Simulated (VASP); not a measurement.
Runs of VASP 6.6.1 on Ir3C4. The rows' cells differ; the cell of one of them follows. The structure is cubic, space group Pm-3m (No. 221). Conventional cell: a = 4.279 Å, b = 4.279 Å, c = 4.279 Å, α = 90.00°, β = 90.00°, γ = 90.00°. Around Ir (site symmetry 4/mmm) lie 6 C at 2.14 Å. C (site symmetry m-3m) has 6 Ir at 2.14 Å as nearest neighbours. Around C (site symmetry 4/mmm) lie 4 Ir at 2.14 Å. The cell was built by a generator and needn't be a form met in nature.

```csv
task,cell,k mesh,cutoff (eV),mesh quality,gap on the mesh (eV),pressure (GPa),relaxed volume (Å³/atom)
single point,"species swapped into the W3N4 type (Pm-3m, No. 221)",10 × 10 × 10,520,not flagged,none,1.7,-
single point,"species swapped into the W3N4 type (Pm-3m, No. 221)",4 × 4 × 4,520,coarse,none,1.7,-
relaxation of cell and atoms,"relaxed from: species swapped into the W3N4 type (Pm-3m, No. 221)",4 × 4 × 4,600,coarse,-,-0.2,(a)
relaxation of cell and atoms,"relaxed from: species swapped into the W3N4 type (Pm-3m, No. 221)",10 × 10 × 10,600,not flagged,-,0.0,11.26
```

Alike in all rows: level PBE; potentials or basis VASP PAW PBE potentials, release 64 (Ir, C); no spin polarisation; smearing gaussian 0.1 eV.

Question: Fill in the values left out.

Answer: (a) 11.23.

Caveats: some runs use coarse meshes; the bands computed are all filled at some k points, so no gap is given (some runs).

A k mesh can miss the band edges, and the runs leave out spin-orbit coupling on Ir.

A gap of «none» marks a metal or a gap under the smearing width.

Wall time of the runs with 7 atoms in the input: PBE single point (2 runs), 17 to 64 s each; PBE cell relaxation (2 runs), 55 s to 7.7 min each. They ran on one MPI rank of AMD EPYC 9R45 (Zen 5). Launch command: `mpirun -np 1 vasp_std > vasp.out`. The times give a sense of scale, and aren't a controlled comparison. The hosts were shared with other jobs, which can slow a run.

Refining the calculation:

There is a warning in the output of one of the VASP runs behind these results (Ir3C4, PBE, 4×4×4 mesh):

```
Your highest band is occupied at some k-points! Unless you are
performing a calculation for an insulator or semiconductor, without
unoccupied bands, you have included TOO FEW BANDS!! Please increase
the parameter NBANDS in file INCAR to ensure that the highest band
is unoccupied at all k-points. It is always recommended to include
a few unoccupied bands to accelerate the convergence of
molecular-dynamics runs (even for insulators or semiconductors),
since the presence of unoccupied bands improves wavefunction
prediction and helps to suppress 'band-crossings'.
```

With 25 bands the highest one wasn't always empty. A run without an empty band can't tell whether further states should be occupied, and if they should, its results are off.

So the calculation was run again with this line in the INCAR, all else as before:

```
NBANDS = 35
```

The warning no longer appears.

|  | first run | second run |
| --- | --- | --- |
| relaxed volume per atom (Å³) | 11.23 | 11.23 |

Here the values hardly move, which could only be known by checking.

Both runs used VASP 6.6.1, the later one in a build with local bug fixes. The second took 90 s on one core of an Intel Xeon Platinum 8375C, on a shared host.
